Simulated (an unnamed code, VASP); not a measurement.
# CsPbF3: VASP beside the unnamed code, part 2 of 2

Wanted: the spread between two codes on one cell, functional and k mesh. The cell is taken from a series of runs on this material, whose earlier steps may have relaxed, scaled, displaced or heated it; both programs get it as it stands.

VASP 6.6.1 and the unnamed code.

So far: The starting structure; the unnamed code: G0W0 gap, PBEsol; VASP: G0W0 gap, PBEsol.

## (3) VASP: G0W0 gap, PBEsol (continued)

Level of this step: G0W0 on PBEsol; plane waves and PAW (Cs_sv_GW, Pb_d_GW, F_GW) (VASP).

Numbers of over 12 decimals in the logs are rounded to 6 here.

Parts of OUTCAR (step 3):

```text
ion  position               nearest neighbor table
   1  0.500  0.500  0.500-
   2  0.000  0.000  0.000-   3 2.39   4 2.39   5 2.39   5 2.39   4 2.39   3 2.39
   3  0.500  0.000  0.000-   2 2.39   2 2.39
   4  0.000  0.500  0.000-   2 2.39   2 2.39
   5  0.000  0.000  0.500-   2 2.39   2 2.39

  LATTYP: Found a simple cubic cell.
 ALAT       =     4.7748000000

 Subroutine GETGRP returns: Found 48 space group operations
 (whereof 48 operations were pure point group operations)

The static configuration has the point symmetry O_h .

 Found      4 irreducible k-points:

   k-points           NKPTS =      4   k-points in BZ     NKDIM =      8   number of bands    NBANDS=     95

   dimension x,y,z NGX =    36 NGY =   36 NGZ =   36
   dimension x,y,z NGXF=    72 NGYF=   72 NGZF=   72

   ENCUT  =  520.0 eV  38.22 Ry    6.18 a.u.   8.88  8.88  8.88*2*pi/ulx,y,z

   NELECT =      46.0000    total number of electrons

  energy-cutoff  :      520.00
  volume of cell :      108.86
      direct lattice vectors                 reciprocal lattice vectors
     4.774800000  0.000000000  0.000000000     0.209432856  0.000000000  0.000000000
     0.000000000  4.774800000  0.000000000     0.000000000  0.209432856  0.000000000
     0.000000000  0.000000000  4.774800000     0.000000000  0.000000000  0.209432856

 k-points in reciprocal lattice and weights: Automatic mesh
   0.00000000  0.00000000  0.00000000       0.125
   0.50000000  0.00000000  0.00000000       0.375
   0.50000000  0.50000000  0.00000000       0.375
   0.50000000  0.50000000  0.50000000       0.125

 E-fermi :   3.4500

 QP shifts <psi_nk| G(iteration)W_0 |psi_nk>: iteration 1
 for sc-GW calculations column KS-energies equals QP-energies in previous step
 and V_xc(KS)=  KS-energies - (<T + V_ion + V_H > + <T+V_H+V_ion>^1  + <V_x>^1)
 k-point   1 :       0.0000    0.0000    0.0000
  band No.  KS-energies  QP-energies   sigma(KS)   V_xc(KS)     V^pw_x(r,r')   Z            occupation Imag(sigma)
    ...
     20      -1.6633      -3.2680     -23.2003     -21.0641     -29.0378       0.7512       2.0000       0.8897
     21      -1.5150      -3.0418     -23.3736     -21.3488     -29.1356       0.7541       2.0000       0.8723
     22      -1.5150      -3.0418     -23.3736     -21.3488     -29.1356       0.7541       2.0000       0.8723
     23      -1.5150      -3.0418     -23.3736     -21.3488     -29.1356       0.7541       2.0000       0.8723
     24       6.4923       7.6096      -6.3925      -7.6838      -3.2979       0.8653       0.0000      -0.4324
     25       6.6221       7.8887      -6.0807      -7.5467      -3.1672       0.8640       0.0000      -0.4233
     26       6.6221       7.8887      -6.0807      -7.5467      -3.1672       0.8640       0.0000      -0.4233
     27       8.4569      10.1244     -12.0912     -14.1000      -9.6675       0.8301       0.0000      -0.4950
    ...

 k-point   2 :       0.5000    0.0000    0.0000
  band No.  KS-energies  QP-energies   sigma(KS)   V_xc(KS)     V^pw_x(r,r')   Z            occupation Imag(sigma)
    ...
     20      -1.6991      -3.2743     -23.1454     -21.0464     -28.9621       0.7504       2.0000       0.8949
     21      -1.6077      -3.2349     -23.1194     -20.9621     -28.8604       0.7543       2.0000       0.8700
     22      -1.6077      -3.2349     -23.1194     -20.9621     -28.8604       0.7543       2.0000       0.8700
     23       0.1387      -1.3654     -21.9666     -20.0556     -26.0412       0.7871       2.0000       0.6229
     24       5.1707       6.4391     -10.0110     -11.5116      -7.6514       0.8453       0.0000      -0.3852
     25       7.3098       8.7499      -7.2618      -8.9428      -4.4962       0.8567       0.0000      -0.4272
     26       7.4024       8.9889     -10.8308     -12.7278      -8.4633       0.8363       0.0000      -0.4313
     27       7.4024       8.9889     -10.8308     -12.7278      -8.4633       0.8363       0.0000      -0.4313
    ...

 k-point   3 :       0.5000    0.5000    0.0000
  band No.  KS-energies  QP-energies   sigma(KS)   V_xc(KS)     V^pw_x(r,r')   Z            occupation Imag(sigma)
    ...
     20      -1.6782      -3.2485     -22.7372     -20.6585     -28.3542       0.7554       2.0000       0.8613
     21      -1.6011      -3.3630     -23.9621     -21.6394     -29.7134       0.7585       2.0000       0.8734
     22      -1.3568      -2.9103     -23.7995     -21.7285     -29.6702       0.7501       2.0000       0.8686
     23       1.2593      -0.0573     -21.9512     -20.2927     -25.6137       0.7938       2.0000       0.5461
     24       5.7706       7.0739      -9.4564     -10.9923      -6.8498       0.8486       0.0000      -0.4167
     25       5.7706       7.0739      -9.4564     -10.9923      -6.8498       0.8486       0.0000      -0.4167
     26       7.6299       9.1300      -8.3808     -10.1459      -5.6583       0.8499       0.0000      -0.4426
     27       7.7616       9.2613     -10.8290     -12.6226      -8.3614       0.8362       0.0000      -0.4572
    ...

 k-point   4 :       0.5000    0.5000    0.5000
  band No.  KS-energies  QP-energies   sigma(KS)   V_xc(KS)     V^pw_x(r,r')   Z            occupation Imag(sigma)
    ...
     20      -1.3502      -2.9053     -23.8345     -21.7635     -29.7154       0.7509       2.0000       0.8694
     21      -1.3502      -2.9053     -23.8345     -21.7635     -29.7154       0.7509       2.0000       0.8694
     22      -1.3502      -2.9053     -23.8345     -21.7635     -29.7154       0.7509       2.0000       0.8694
     23       2.2369       1.0914     -22.1234     -20.6793     -25.5050       0.7932       2.0000       0.4952
     24       4.6631       5.8515      -8.0647      -9.4529      -5.3759       0.8560       0.0000      -0.3974
     25       4.6631       5.8515      -8.0647      -9.4529      -5.3759       0.8560       0.0000      -0.3974
     26       4.6631       5.8515      -8.0647      -9.4529      -5.3759       0.8560       0.0000      -0.3974
     27      10.2140      12.1338      -7.7678     -10.0120      -4.7343       0.8554       0.0000      -0.5052
    ...
```

## (4) Differences

Known differences besides the potentials themselves: fixed occupations in the unnamed code, narrow Gaussian smearing in VASP; the data sets hold 44 valence electrons in the unnamed code (on its default PAW (the set named soft_2) files) and 46 in VASP; the cutoff is 420 eV in the unnamed code and 520 eV in VASP; the unnamed code makes its cores anew for this functional, VASP keeps those of its PBE data sets; VASP leaves aspherical gradient terms in its spheres out (LASPH is not set), the unnamed code keeps them; the unnamed code integrates over frequency by contour deformation, VASP on a grid of NOMEGA points; the unnamed code's G0W0 levels solve the quasiparticle equation, VASP's are linearised. Total energies have different zeros and are not compared.

Compared:

| quantity | unnamed code | VASP | difference |
| --- | --- | --- | --- |
| G0W0 gap on the mesh (eV) | 3.89 | 4.76 | -0.87 |
| Kohn-Sham gap under it (eV) | 2.43 | 2.43 | 0.00 |

VASP's log warns that its frequency grid doesn't suit quasiparticle energies on this mesh.

## (5) What came out

| Property | Result |
| --- | --- |
| difference in G0W0 gap on the mesh (G0W0 gap, PBEsol) | -0.87 eV |

What this shows: The difference in G0W0 gap on the mesh is -0.87 eV (G0W0 gap, PBEsol). The data sets hold unlike numbers of valence electrons (44 in the unnamed code and 46 in VASP), so part of the differences may come from the potentials. What causes the difference of the G0W0 gap, PBEsol pair stays open here. How closely two codes agree says nothing of how well the functional describes the real material.

Wall times of the underlying runs (G0W0, PBEsol, CsPbF3, 5 atoms, k-mesh 2×2×2), on shared hosts:

| program | cutoff | bands | empty bands | screening cutoff | frequencies | hardware | wall time |
| --- | --- | --- | --- | --- | --- | --- | --- |
| VASP | 520 eV | 95 | – | 114.29 eV | – | 1 × NVIDIA H100 80GB HBM3 (shared with other runs) with 1 MPI rank × 3 threads of AMD EPYC 7R13 (Zen 3) | not given |
| unnamed code | 420 eV | – | 72 | 114.3 eV | contour deformation | 4 threads of Arm Neoverse V2 | 2.1 s |

Each time is that of one step. Some steps read the files of earlier runs, which need not all be listed here.

## A fault in the set-up: too few frequencies

The log of VASP's G0W0 run holds a warning that should have been acted on:

```text
 -----------------------------------------------------------------------------
|                                                                             |
|           W    W    AA    RRRRR   N    N  II  N    N   GGGG   !!!           |
|           W    W   A  A   R    R  NN   N  II  NN   N  G    G  !!!           |
|           W    W  A    A  R    R  N N  N  II  N N  N  G       !!!           |
|           W WW W  AAAAAA  RRRRR   N  N N  II  N  N N  G  GGG   !            |
|           WW  WW  A    A  R   R   N   NN  II  N   NN  G    G                |
|           W    W  A    A  R    R  N    N  II  N    N   GGGG   !!!           |
|                                                                             |
|     Automatic setting of frequency mesh for GW failed. Frequency mesh       |
|     properly not suitable for determining QP energies. Consider             |
|     increasing number of kpoints.                                           |
|                                                                             |
 -----------------------------------------------------------------------------
```

With NOMEGA = 64 and the range left to VASP, the grid reaches 196 eV, and near 10 eV its points lie 1.36 eV apart. Its first step, 1.43 eV, is too large beside a starting gap of 2.43 eV. The warning suggests more k points, but the grid itself can be refined on the same mesh. Unless CSHIFT is set, fewer frequencies also mean a wider broadening of the response, and a wide broadening shifts the quasiparticle levels.

The cure is more frequencies, with the end of the grid's dense part (OMEGAMAX) set by hand. CSHIFT is fixed as well, or the broadening would change with every grid. After a fresh ground state and empty bands, the GW step runs with these changes:

```diff
-NOMEGA = 64
+NOMEGA = 384
+MAXMEM = 1400
+OMEGAMAX = 30
+CSHIFT = 0.2
```

MAXMEM only caps each rank's memory. Started by `mpirun -np 5 vasp_std`, it gives these band edges in OUTCAR:

```text
 k-point   4 :       0.5000    0.5000    0.5000
  band No.  KS-energies  QP-energies   sigma(KS)   V_xc(KS)     V^pw_x(r,r')   Z            occupation Imag(sigma)
    ...
     23       2.2369       1.4195     -21.7743     -20.6792     -25.5050       0.7465       2.0000       0.0515
     24       4.6631       5.5158      -8.3805      -9.4529      -5.3759       0.7951       0.0000      -0.0445
```

All runs of the test:

| run | NOMEGA | OMEGAMAX (eV) | CSHIFT (eV) | spacing near 10 eV (eV) | grid warning | gap (eV) |
| --- | --- | --- | --- | --- | --- | --- |
| first run | 64 | default | default | 1.36 | yes | 4.760 |
| the same again | 64 | default | default | 1.36 | yes | 4.760 |
| test | 192 | 30 | 0.4 | 0.30 | no | 4.127 |
| test | 192 | 30 | 0.2 | 0.30 | no | 4.089 |
| rerun | 384 | 30 | 0.2 | 0.15 | no | 4.096 |
| test | 384 | 30 | 0.1 | 0.15 | no | 4.091 |

Doubling the grid from 192 to 384 points moves the gap by 7 meV, and the warning is gone. Halving the broadening from 0.4 to 0.2 eV moves it by 39 meV, and halving it again by 5 meV. The rerun is thus converged in the frequency integration to about 0.03 eV. Differences are taken before rounding. The first run was on 1 × NVIDIA H100 80GB HBM3 (shared with other runs) with 1 MPI rank × 3 threads of AMD EPYC 7R13 (Zen 3), shared host. The new runs used another build of VASP 6.6.1, on 5 MPI ranks of AMD EPYC (Zen 3) in a virtual machine, shared host.

The quasiparticle gap on this mesh is 4.10 eV, not 4.76 eV: the first grid put it 0.66 eV (16 %) too high. The GW correction to the starting gap is +1.67 eV in place of +2.33 eV. Anything else that rests on VASP's first quasiparticle levels still carries the first grid's error. Convergence in the bands, the response cutoff and the k mesh is a separate matter, which this test doesn't settle.

Beside the unnamed code, whose run is unchanged:

| quantity (eV) | unnamed code | VASP, first | VASP, rerun | difference, first | difference, rerun |
| --- | --- | --- | --- | --- | --- |
| G0W0 gap | 3.89 | 4.76 | 4.10 | -0.87 | -0.21 |

The two programs' G0W0 gaps were 0.87 eV apart, and now are 0.21 eV apart. Most of the first difference came from VASP's frequency grid.

[Lines on the potential files, build, host, timing and source positions are cut from VASP's logs without a mark.]

[Logs are printed without paths, hosts, clocks, repeated set-up lines and the standing remarks that a program may print on its own settings, such as how far it seeks lower states.]

[Hosts, paths, dates, database ids (printed as entryN), source tags and the programs' standing remarks are cut or masked in the printed files.]

[VASP runs that did not converge can be left out without a line of their own.]
